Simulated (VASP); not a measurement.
Crystal: Rh (an interface model).

```
Rh
1.0
     2.70764    0.00000    0.00000
    -1.35382    2.34488    0.00000
     0.00000    0.00000   26.54917
Rh
12
Direct
  0.00000 0.00000 0.00000
  0.33333 0.66667 0.08356
  0.66667 0.33333 0.16659
  0.00000 0.00000 0.25000
  0.33333 0.66667 0.33341
  0.66667 0.33333 0.41644
  0.00000 0.00000 0.50000
  0.66667 0.33333 0.58356
  0.33333 0.66667 0.66659
  0.00000 0.00000 0.75000
  0.66667 0.33333 0.83341
  0.33333 0.66667 0.91644
```

The cell was built by a generator and needn't be a form met in nature.

Base run:

- Program: VASP 6.6.1
- Functional: PBE
- Potentials or basis: VASP PAW PBE potentials, release 64 (Rh_pv)
- Cutoff: 520 eV
- k mesh: 20 × 20 × 3
- Occupations: gaussian, width 0.6 eV
- Spin: no spin polarisation

Its results: band gap on the k mesh none (metal or under the smearing width); pressure 2.7 GPa; largest force 0.082 eV/Å.

Q: The run is repeated on the same cell with these changes: occupations from gaussian, width 0.6 eV to methfessel-paxton, width 0.1 eV; dispersion from none to D3(BJ). What comes out?

A: Band gap on the k mesh none (metal or under the smearing width); pressure -7.4 GPa; largest force 0.009 eV/Å.

Wall-clock times with 12 atoms in the input: PBE+D3(BJ) single point, 7.5 min; PBE single point, 7.8 min. They ran on 4 MPI ranks of Intel Xeon Platinum 8375C (Ice Lake). Launch command: `mpirun -np 4 vasp_std > vasp.out`. The times give a sense of scale, and aren't a controlled comparison. The hosts were shared with other jobs, which can slow a run.

Follow-up:

The output of one of the VASP runs behind these results (Rh, PBE, 20×20×3 mesh) holds a warning:

```
Your highest band is occupied at some k-points! Unless you are
performing a calculation for an insulator or semiconductor, without
unoccupied bands, you have included TOO FEW BANDS!! Please increase
the parameter NBANDS in file INCAR to ensure that the highest band
is unoccupied at all k-points. It is always recommended to include
a few unoccupied bands to accelerate the convergence of
molecular-dynamics runs (even for insulators or semiconductors),
since the presence of unoccupied bands improves wavefunction
prediction and helps to suppress 'band-crossings'.
```

With 108 bands the highest one wasn't always empty. A run without an empty band can't tell whether further states should be occupied, and if they should, its results are off.

So the calculation was run again with this line in the INCAR, and nothing else changed:

```
NBANDS = 152
```

The warning no longer appears.

|  | first run | second run |
| --- | --- | --- |
| pressure (GPa) | 2.72 | 2.72 |
| largest force on an atom (eV/Å) | 0.082 | 0.082 |

Here the values hardly move, which could only be known by checking.

Both runs used VASP 6.6.1, the later one in a build with local bug fixes. The second took 30 min on one core of an Intel Xeon 6975P-C, on a shared host.
